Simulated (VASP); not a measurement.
# Quasiparticle energies of CdTe in VASP, part 2 of 4

How does the gap of CdTe change from the starting functional to GW? The cell is of the zinc-blende type, one of the forms listed for this formula, which need not be the common one. The start is a cell from a database of measured crystal structures.

VASP 6.6.1, plane waves and PAW; the level of theory is named at each step.

So far, gap on the k-mesh (eV): step 3 (empty bands) 0.752.

### Step 4. G0W0, ENCUTGW 100, bands in the sums 160

This step: G0W0 on PBE; plane waves and PAW (Cd_GW, Te_GW) (VASP 6.6.1).

G0W0 keeps orbitals and screening fixed and shifts each of the lowest NBANDSGW levels once.

Contents of INCAR:

```
SYSTEM = CdTe
PREC = Accurate
ENCUT = 330
ISMEAR = 0
SIGMA = 0.01
LREAL = .FALSE.
GGA = PE
NBANDS = 160
ALGO = EVGW0
NELMGW = 1
ENCUTGW = 100
NOMEGA = 48
PRECFOCK = Fast
NBANDSGW = 24
LWAVE = .FALSE.
LCHARG = .FALSE.
```

Contents of POSCAR:

```
CdTe
1.0
    0.0000000000      3.2400000000      3.2400000000
    3.2400000000      0.0000000000      3.2400000000
    3.2400000000      3.2400000000      0.0000000000
Cd Te
1 1
Direct
    0.0000000000      0.0000000000      0.0000000000
    0.2500000000      0.2500000000      0.2500000000
```

Contents of KPOINTS:

```
Automatic mesh
0
Gamma
4 4 4
0 0 0
```

The projector-augmented-wave data sets are Cd_GW and Te_GW (PBE family, release 64).

Run with:

```sh
$ mpirun -np 8 vasp_std
```

What it wrote:

```text
[banner, memory and clock lines left out]
running    8 mpi-ranks, on    1 nodes
 distrk:  each k-point on    8 cores,    1 groups
 distr:  one band on    1 cores,    8 groups

 POSCAR found type information on POSCAR CdTe
 POSCAR found :  2 types and       2 ions
 [... a notice as in an earlier step ...]

|                                                                             |
|           W    W    AA    RRRRR   N    N  II  N    N   GGGG   !!!           |
|           W    W   A  A   R    R  NN   N  II  NN   N  G    G  !!!           |
|           W    W  A    A  R    R  N N  N  II  N N  N  G       !!!           |
|           W WW W  AAAAAA  RRRRR   N  N N  II  N  N N  G  GGG   !            |
|           WW  WW  A    A  R   R   N   NN  II  N   NN  G    G                |
|           W    W  A    A  R    R  N    N  II  N    N   GGGG   !!!           |
|                                                                             |
|     The default for ENCUTGWSOFT is different in this version of VASP.       |
|     please manually set ENCUTGWSOFT =100 in the INCAR file.                 |
|                                                                             |

 LDA part: xc-table for (Slater+PW92), standard interpolation
 found WAVECAR, reading the header
 POSCAR, INCAR and KPOINTS ok, starting setup
 FFT: planning ... GRIDC
 FFT: planning ... GRID_SOFT
 FFT: planning ... GRID
 reading WAVECAR
 the WAVECAR file was read successfully
 initial charge from wavefunction
 available memory per node:     93.05 GB, setting MAXMEM to     95279

 The Fermi energy was updated, please check that it is located mid-gap
 values below the HOMO (VB) or above the LUMO (CB) will cause erroneous energies
 E-fermi :   3.7232

 calculate exact exchange contribution
 the WAVEDER file was read successfully
energies w=
    0.000    0.000    0.332    0.000    0.663    0.000    0.991    0.000
    1.315    0.000    1.634    0.000    1.948    0.000    2.257    0.000
    2.559    0.000    2.856    0.000    3.148    0.000    3.435    0.000
    3.717    0.000    3.997    0.000    4.274    0.000    4.550    0.000
    4.825    0.000    5.101    0.000    5.380    0.000    5.662    0.000
    5.949    0.000    6.242    0.000    6.544    0.000    6.856    0.000
    7.181    0.000    7.521    0.000    7.880    0.000    8.261    0.000
    8.668    0.000    9.107    0.000    9.583    0.000   10.105    0.000
   10.682    0.000   11.328    0.000   12.057    0.000   12.891    0.000
   13.857    0.000   14.994    0.000   16.355    0.000   18.018    0.000
   20.098    0.000   22.778    0.000   26.362    0.000   31.392    0.000
   38.951    0.000   51.550    0.000   76.633    0.000  150.453    0.000
 responsefunction array rank=     176
 LDA part: xc-table for (Slater+PW92), standard interpolation

 min. memory requirement per mpi rank    127.7 MB, per node   1021.8 MB

 allocating   6 responsefunctions rank=   176
 shmem allocating  48 responsefunctions rank=   176
 response function shared by NCSHMEM nodes    1
 Doing            6  frequencies on each core in blocks of           48
NQ=   1    0.0000    0.0000    0.0000,
|.........|.........|.........|.........|.........|.........|.........|.........
 performed        235000 updates of chi_q(r,r)
[... 4 lines left out ...]
 total number of BLAS operations        134.86 Gflops
NQ=   3    0.5000    0.0000    0.0000,
|.........|.........|.........|.........|.........|.........|.........|.........
 performed       1073000 updates of chi_q(r,r)
 total number of BLAS operations        210.59 Gflops
NQ=   4    0.2500    0.2500    0.0000,
|.........|.........|.........|.........|.........|.........|.........|.........
 performed       1523000 updates of chi_q(r,r)
 total number of BLAS operations        290.59 Gflops
NQ=   5    0.5000    0.2500    0.0000,
|.........|.........|.........|.........|.........|.........|.........|.........
 performed       2142000 updates of chi_q(r,r)
 total number of BLAS operations        408.11 Gflops
NQ=   6   -0.2500    0.2500    0.0000,
|.........|.........|.........|.........|.........|.........|.........|.........
 performed       2699000 updates of chi_q(r,r)
 total number of BLAS operations        516.74 Gflops
NQ=   7    0.5000    0.5000    0.0000,
|.........|.........|.........|.........|.........|.........|.........|.........
 performed       3041000 updates of chi_q(r,r)
 total number of BLAS operations        578.46 Gflops
NQ=   8   -0.2500    0.5000    0.2500,
|.........|.........|.........|.........|.........|.........|.........|.........
 performed       3476000 updates of chi_q(r,r)
 total number of BLAS operations        663.16 Gflops
 resolving degeneracies of screened two electron integrals

 calculate QP shifts <psi_nk| G(iteration)W_0 |psi_nk>: iteration 1
 entering main loop
```

The job ended after 58 s (8 MPI ranks of AMD EPYC 7R43, shared host; peak memory 1.3 GiB; 7.4 min of CPU time).

OUTCAR, selected parts (step 4):

```text
The static configuration has the point symmetry T_d .

 Found      8 irreducible k-points:

   k-points           NKPTS =      8   k-points in BZ     NKDIM =     64   number of bands    NBANDS=    160

   NELECT =      18.0000    total number of electrons

 E-fermi :   3.7232

 QP shifts <psi_nk| G(iteration)W_0 |psi_nk>: iteration 1
 for sc-GW calculations column KS-energies equals QP-energies in previous step
 and V_xc(KS)=  KS-energies - (<T + V_ion + V_H > + <T+V_H+V_ion>^1  + <V_x>^1)
 k-point   1 :       0.0000    0.0000    0.0000
  band No.  KS-energies  QP-energies   sigma(KS)   V_xc(KS)     V^pw_x(r,r')   Z            occupation Imag(sigma)
    ...
      6      -4.7057      -6.4017     -17.9691     -15.4976     -23.1851       0.6862       2.0000       0.2394
      7       3.3469       2.8297     -11.9899     -11.2981     -13.3282       0.7476       2.0000       0.1090
      8       3.3469       2.8297     -11.9899     -11.2981     -13.3282       0.7476       2.0000       0.1090
      9       3.3469       2.8297     -11.9899     -11.2981     -13.3282       0.7476       2.0000       0.1090
     10       4.0994       4.2989      -9.4069      -9.6697      -5.7436       0.7589       0.0000      -0.0361
     11       7.9383       8.0352      -8.7603      -8.8894      -4.6460       0.7506       0.0000      -0.0678
     12       7.9383       8.0352      -8.7603      -8.8894      -4.6460       0.7506       0.0000      -0.0678
     13       7.9383       8.0352      -8.7603      -8.8894      -4.6460       0.7506       0.0000      -0.0678
    ...

 k-point   2 :       0.2500    0.0000    0.0000
  band No.  KS-energies  QP-energies   sigma(KS)   V_xc(KS)     V^pw_x(r,r')   Z            occupation Imag(sigma)
    ...
      6      -4.7056      -6.4032     -17.9671     -15.4978     -23.1876       0.6875       2.0000       0.2402
      7       0.6121       0.0067     -11.1951     -10.3495     -13.0433       0.7160       2.0000       0.1428
      8       2.9165       2.3659     -11.7488     -11.0090     -13.1595       0.7444       2.0000       0.1108
      9       2.9165       2.3659     -11.7488     -11.0090     -13.1595       0.7444       2.0000       0.1108
     10       5.3190       5.4731      -9.3533      -9.5562      -5.5871       0.7596       0.0000      -0.0422
     11       8.4907       8.6009      -8.7904      -8.9380      -4.5506       0.7466       0.0000      -0.0789
     12       8.4907       8.6009      -8.7904      -8.9380      -4.5506       0.7466       0.0000      -0.0789
     13       8.7020       8.7733      -8.7485      -8.8445      -4.4968       0.7425       0.0000      -0.0902
    ...

 k-point   3 :       0.5000    0.0000    0.0000
  band No.  KS-energies  QP-energies   sigma(KS)   V_xc(KS)     V^pw_x(r,r')   Z            occupation Imag(sigma)
    ...
      6      -4.3478      -5.8621     -17.3645     -15.1688     -22.5081       0.6897       2.0000       0.3066
      7      -1.0908      -1.7622     -10.5566      -9.5857     -13.1487       0.6916       2.0000       0.2345
      8       2.5689       1.9956     -11.6008     -10.8224     -13.1090       0.7366       2.0000       0.1130
      9       2.5689       1.9956     -11.6008     -10.8224     -13.1090       0.7366       2.0000       0.1130
     10       5.1472       5.2645      -9.1671      -9.3210      -5.3996       0.7624       0.0000      -0.0429
     11       8.5321       8.5948      -8.5058      -8.5898      -4.3132       0.7465       0.0000      -0.0801
     12       8.5321       8.5948      -8.5058      -8.5898      -4.3132       0.7465       0.0000      -0.0801
     13      10.4034      10.2412      -7.3189      -7.0977      -2.6970       0.7336       0.0000      -0.1619
    ...

[... 7 parts as in an earlier step ...]

[... 5 further parts left out ...]
```

Numbers from this step:

- quasiparticle gap on the mesh: 1.469 eV
- smallest direct quasiparticle gap on the mesh: 1.469 eV
- gap of the starting orbitals on the mesh: 0.7525 eV

GW takes the gap from 0.752 to 1.469 eV. Spin-orbit coupling is left out. The value holds for 160 bands, ENCUTGW = 100 eV and this mesh, and isn't shown to be converged in them.

### Step 5. Empty bands

This step: PBE; plane waves and PAW (Cd_GW, Te_GW) (VASP 6.6.1).

The empty bands are made again, for the run that follows.

Contents of INCAR:

```
SYSTEM = CdTe
PREC = Accurate
ENCUT = 330
ISMEAR = 0
SIGMA = 0.01
LREAL = .FALSE.
GGA = PE
NBANDS = 256
ALGO = Exact
NELM = 1
LWAVE = .TRUE.
LCHARG = .FALSE.
LOPTICS = .TRUE.
NEDOS = 1000
CSHIFT = 0.1
```

POSCAR is that of step 4.

KPOINTS is that of step 4.

Run with:

```sh
$ mpirun -np 8 vasp_std
```

What it wrote:

```text
[banner, memory and clock lines left out]
running    8 mpi-ranks, on    1 nodes
[...]
[... a notice as in an earlier step ...]

 LDA part: xc-table for (Slater+PW92), standard interpolation
 found WAVECAR, reading the header
  number of bands has changed, file:    15 present:   256
  trying to continue reading WAVECAR, but it might fail
 POSCAR, INCAR and KPOINTS ok, starting setup
[...]
reading WAVECAR
 random initialization beyond band           15
 the WAVECAR file was read successfully
 initial charge from wavefunction
 entering main loop
       N       E                     dE             d eps       ncg     rms          rms(c)
DIA:   1    -0.473801111388E+01   -0.47380E+01    0.00000E+00     0   0.000E+00
   1 F= -.47380111E+01 E0= -.47380111E+01  d E =-.249088-107
 writing wavefunctions
 optical routines
 imaginary and real dielectric function
 recalculating local potential from charge density
 direction            1
 direction            2
 direction            3
```

Wall time 9.2 s (8 MPI ranks); peak memory 0.92 GiB.

Parts of OUTCAR (step 5):

```text
  Total        1.0565211      1.0565211      1.0565211      0.0000000      0.0000000      0.0000000
  in kB       24.8842038     24.8842038     24.8842038      0.0000000      0.0000000      0.0000000
  external PRESSURE =      24.8842038 kB  Pullay stress =       0.0000000 kB

 POSITION                                       TOTAL-FORCE (eV/Angst)
 -----------------------------------------------------------------------------------
      0.00000      0.00000      0.00000         0.000000      0.000000     -0.000000
      1.62000      1.62000      1.62000        -0.000000     -0.000000      0.000000
 -----------------------------------------------------------------------------------
    total drift:                                0.000001      0.000001      0.000001

[... 3 parts as in an earlier step ...]

[... 2 further parts left out ...]
[key lines of the parts left out:]
E-fermi :   3.5017
```

WAVECAR now holds 256 bands for 18 electrons.

### Step 6. G0W0, ENCUTGW 140, bands in the sums 256

This step: G0W0 on PBE; plane waves and PAW (Cd_GW, Te_GW) (VASP 6.6.1).

ENCUTGW rises to 140 eV and the bands with it, to about the number of plane waves under that cutoff.

Contents of INCAR:

```
SYSTEM = CdTe
PREC = Accurate
ENCUT = 330
ISMEAR = 0
SIGMA = 0.01
LREAL = .FALSE.
GGA = PE
NBANDS = 256
ALGO = EVGW0
NELMGW = 1
ENCUTGW = 140
NOMEGA = 48
PRECFOCK = Fast
NBANDSGW = 24
LWAVE = .FALSE.
LCHARG = .FALSE.
```

POSCAR is that of step 5.

KPOINTS is that of step 5.

Run with:

```sh
$ mpirun -np 8 vasp_std
```

What it wrote:

```text
[banner, memory and clock lines left out]
running    8 mpi-ranks, on    1 nodes
[...]
[... a notice as in an earlier step ...]

|                                                                             |
|           W    W    AA    RRRRR   N    N  II  N    N   GGGG   !!!           |
|           W    W   A  A   R    R  NN   N  II  NN   N  G    G  !!!           |
|           W    W  A    A  R    R  N N  N  II  N N  N  G       !!!           |
|           W WW W  AAAAAA  RRRRR   N  N N  II  N  N N  G  GGG   !            |
|           WW  WW  A    A  R   R   N   NN  II  N   NN  G    G                |
|           W    W  A    A  R    R  N    N  II  N    N   GGGG   !!!           |
|                                                                             |
|     The default for ENCUTGWSOFT is different in this version of VASP.       |
|     please manually set ENCUTGWSOFT =140 in the INCAR file.                 |
|                                                                             |

[...]
total number of BLAS operations        951.37 Gflops
NQ=   4    0.2500    0.2500    0.0000,
|.........|.........|.........|.........|.........|.........|.........|.........
 performed       2462000 updates of chi_q(r,r)
 total number of BLAS operations       1338.46 Gflops
NQ=   5    0.5000    0.2500    0.0000,
|.........|.........|.........|.........|.........|.........|.........|.........
 performed       3459000 updates of chi_q(r,r)
 total number of BLAS operations       1849.12 Gflops
NQ=   6   -0.2500    0.2500    0.0000,
|.........|.........|.........|.........|.........|.........|.........|.........
 performed       4357000 updates of chi_q(r,r)
 total number of BLAS operations       2320.43 Gflops
NQ=   7    0.5000    0.5000    0.0000,
|.........|.........|.........|.........|.........|.........|.........|.........
 performed       4911000 updates of chi_q(r,r)
 total number of BLAS operations       2606.82 Gflops
NQ=   8   -0.2500    0.5000    0.2500,
|.........|.........|.........|.........|.........|.........|.........|.........
 performed       5613000 updates of chi_q(r,r)
 total number of BLAS operations       2963.63 Gflops
 resolving degeneracies of screened two electron integrals

 calculate QP shifts <psi_nk| G(iteration)W_0 |psi_nk>: iteration 1
 entering main loop
[key lines of the parts left out:]
E-fermi :   3.7232
```

It took 2.1 min on 8 MPI ranks; peak memory 1.8 GiB.

Parts of OUTCAR (step 6):

```text
 QP shifts <psi_nk| G(iteration)W_0 |psi_nk>: iteration 1
 for sc-GW calculations column KS-energies equals QP-energies in previous step
 and V_xc(KS)=  KS-energies - (<T + V_ion + V_H > + <T+V_H+V_ion>^1  + <V_x>^1)
 k-point   1 :       0.0000    0.0000    0.0000
  band No.  KS-energies  QP-energies   sigma(KS)   V_xc(KS)     V^pw_x(r,r')   Z            occupation Imag(sigma)
    ...
      6      -4.7057      -6.4889     -18.1000     -15.4976     -23.1851       0.6852       2.0000       0.0539
      7       3.3469       2.6982     -12.1669     -11.2981     -13.3282       0.7467       2.0000      -0.0255
      8       3.3469       2.6982     -12.1669     -11.2981     -13.3282       0.7467       2.0000      -0.0255
      9       3.3469       2.6982     -12.1669     -11.2981     -13.3282       0.7467       2.0000      -0.0255
     10       4.0994       4.1703      -9.5763      -9.6697      -5.7436       0.7594       0.0000      -0.2700
     11       7.9383       7.9651      -8.8537      -8.8894      -4.6460       0.7504       0.0000      -0.1661
     12       7.9383       7.9651      -8.8537      -8.8894      -4.6460       0.7504       0.0000      -0.1661
     13       7.9383       7.9651      -8.8537      -8.8894      -4.6460       0.7504       0.0000      -0.1661
    ...

[... 1 part as in an earlier step ...]

[... 2 further parts left out ...]
[key lines of the parts left out:]
E-fermi :   3.7232
```

The gap is now 1.472 eV, +3 meV against the GW run before. Spin-orbit coupling is left out.

### Step 7. Empty bands

This step: PBE; plane waves and PAW (Cd_GW, Te_GW) (VASP 6.6.1).

The empty bands are made again, for the run that follows.

Contents of INCAR:

```
SYSTEM = CdTe
PREC = Accurate
ENCUT = 330
ISMEAR = 0
SIGMA = 0.01
LREAL = .FALSE.
GGA = PE
NBANDS = 376
ALGO = Exact
NELM = 1
LWAVE = .TRUE.
LCHARG = .FALSE.
LOPTICS = .TRUE.
NEDOS = 1000
CSHIFT = 0.1
```

POSCAR is that of step 6.

KPOINTS is that of step 6.

Run with:

```sh
$ mpirun -np 8 vasp_std
```

What it wrote:

```text
[banner, memory and clock lines left out]
running    8 mpi-ranks, on    1 nodes
[...]
[... a notice as in an earlier step ...]

 LDA part: xc-table for (Slater+PW92), standard interpolation
 found WAVECAR, reading the header
  number of bands has changed, file:    15 present:   376
  trying to continue reading WAVECAR, but it might fail
 POSCAR, INCAR and KPOINTS ok, starting setup
[...]
reading WAVECAR
 random initialization beyond band           15
 the WAVECAR file was read successfully
 initial charge from wavefunction
 entering main loop
       N       E                     dE             d eps       ncg     rms          rms(c)
DIA:   1    -0.473801111390E+01   -0.47380E+01    0.00000E+00     0   0.000E+00
   1 F= -.47380111E+01 E0= -.47380111E+01  d E =-.458164E-46
 writing wavefunctions
 optical routines
 imaginary and real dielectric function
 recalculating local potential from charge density
 direction            1
 direction            2
 direction            3
```

Wall time 7 s (8 MPI ranks); peak memory 0.93 GiB.

From OUTCAR (step 7):

```text
  Total        1.0565211      1.0565211      1.0565211     -0.0000000     -0.0000000      0.0000000
  in kB       24.8842038     24.8842038     24.8842038     -0.0000000     -0.0000000      0.0000000
  external PRESSURE =      24.8842038 kB  Pullay stress =       0.0000000 kB

 POSITION                                       TOTAL-FORCE (eV/Angst)
 -----------------------------------------------------------------------------------
      0.00000      0.00000      0.00000         0.000000      0.000000      0.000000
      1.62000      1.62000      1.62000        -0.000000     -0.000000     -0.000000
 -----------------------------------------------------------------------------------
    total drift:                                0.000001      0.000001      0.000001

[... 3 parts as in an earlier step ...]

[... 2 further parts left out ...]
[key lines of the parts left out:]
E-fermi :   3.4462
```

WAVECAR now holds 376 bands for 18 electrons.

### A fault in the set-up: too few frequencies

VASP gave no warning about it, but the frequency grid of the run of step 6 is coarse. The input set NOMEGA = 48 and nothing else about the grid, which reaches 153 eV with a spacing of 0.52 eV near 10 eV. Unless CSHIFT is set, fewer frequencies also mean a wider broadening of the response, and a wide broadening shifts the quasiparticle levels.

The rerun takes more frequencies, sets the end of the grid's dense part (OMEGAMAX), and fixes CSHIFT so that grid and broadening can be tested one at a time. After a fresh ground state and empty bands, the GW step runs with these changes:

```diff
-NOMEGA = 48
+NOMEGA = 1536
+MAXMEM = 1400
+OMEGAMAX = 30
+CSHIFT = 0.2
```

MAXMEM only caps each rank's memory. Started by `mpirun -np 16 vasp_std`, it gives these band edges in OUTCAR:

```text
 k-point   1 :       0.0000    0.0000    0.0000
  band No.  KS-energies  QP-energies   sigma(KS)   V_xc(KS)     V^pw_x(r,r')   Z            occupation Imag(sigma)
    ...
      9       3.3469       2.7430     -12.1211     -11.2982     -13.3282       0.7339       2.0000       0.0137
     10       4.0994       4.1846      -9.5567      -9.6697      -5.7435       0.7545       0.0000      -0.0921
```

The series that tests it:

| run | NOMEGA | OMEGAMAX (eV) | CSHIFT (eV) | spacing near 10 eV (eV) | gap (eV) | wall time |
| --- | --- | --- | --- | --- | --- | --- |
| first run | 48 | default | default | 0.52 | 1.472 | 2.1 min |
| the same again | 48 | default | default | 0.52 | 1.472 | 68 s |
| test | 768 | 30 | 0.4 | 0.07 | 1.487 | 3 min |
| test | 768 | 30 | 0.2 | 0.07 | 1.441 | 3.2 min |
| rerun | 1536 | 30 | 0.2 | 0.04 | 1.442 | 5.1 min |
| test | 1536 | 30 | 0.1 | 0.04 | 1.428 | 5 min |

Doubling the grid from 768 to 1536 points moves the gap by 1 meV. Halving the broadening from 0.4 to 0.2 eV moves it by 46 meV, and halving it again by 14 meV. The rerun is thus converged in the frequency integration to about 0.03 eV. The first run was on 8 MPI ranks of AMD EPYC 7R43 (Zen 3), shared host. The new runs used another build of VASP 6.6.1, on 16 MPI ranks of AMD EPYC (Zen 3) in a virtual machine, shared host.

Each of these GW runs was repeated in this way:

| run | first gap (eV) | rerun (eV) | change (eV) | NOMEGA | last doubling (eV) | wall time, on various hosts |
| --- | --- | --- | --- | --- | --- | --- |
| G0W0 on PBE, 160 bands, ENCUTGW 100 eV (step 4) | 1.469 | 1.443 | -0.026 | 48 → 384 | -0.004 | 58 s (8 ranks) → 60 s (8 ranks) |
| G0W0 on PBE, 256 bands, ENCUTGW 140 eV (step 6) | 1.472 | 1.442 | -0.031 | 48 → 1536 | +0.001 | 2.1 min (8 ranks) → 5.1 min (16 ranks) |

The coarse grids put every gap about 0.03 eV too high. The reruns' values replace them. Differences between these gaps change by up to 0.005 eV. Any other number above that rests on the quasiparticle levels is still that of the coarse grid. The reruns keep the bands, response cutoff and k mesh of the first, so they say nothing about convergence in those.

(Part 2 of 4 ends here.)

[Lines on the potential files, build, host, timing and source positions are cut from VASP's logs without a mark.]

[Logs are printed without paths, hosts, clocks, repeated set-up lines and the standing remarks that a program may print on its own settings, such as how far it seeks lower states.]

[Hosts, paths, dates, database ids (printed as entryN), source tags and the programs' standing remarks are cut or masked in the printed files.]

[Pressures printed for these runs are not shown converged in the cutoff: they can be off by several GPa and have the wrong sign.]

[In band tables of VASP the shares of atoms and orbitals are scaled to a sum of 1 inside the atoms' spheres.]
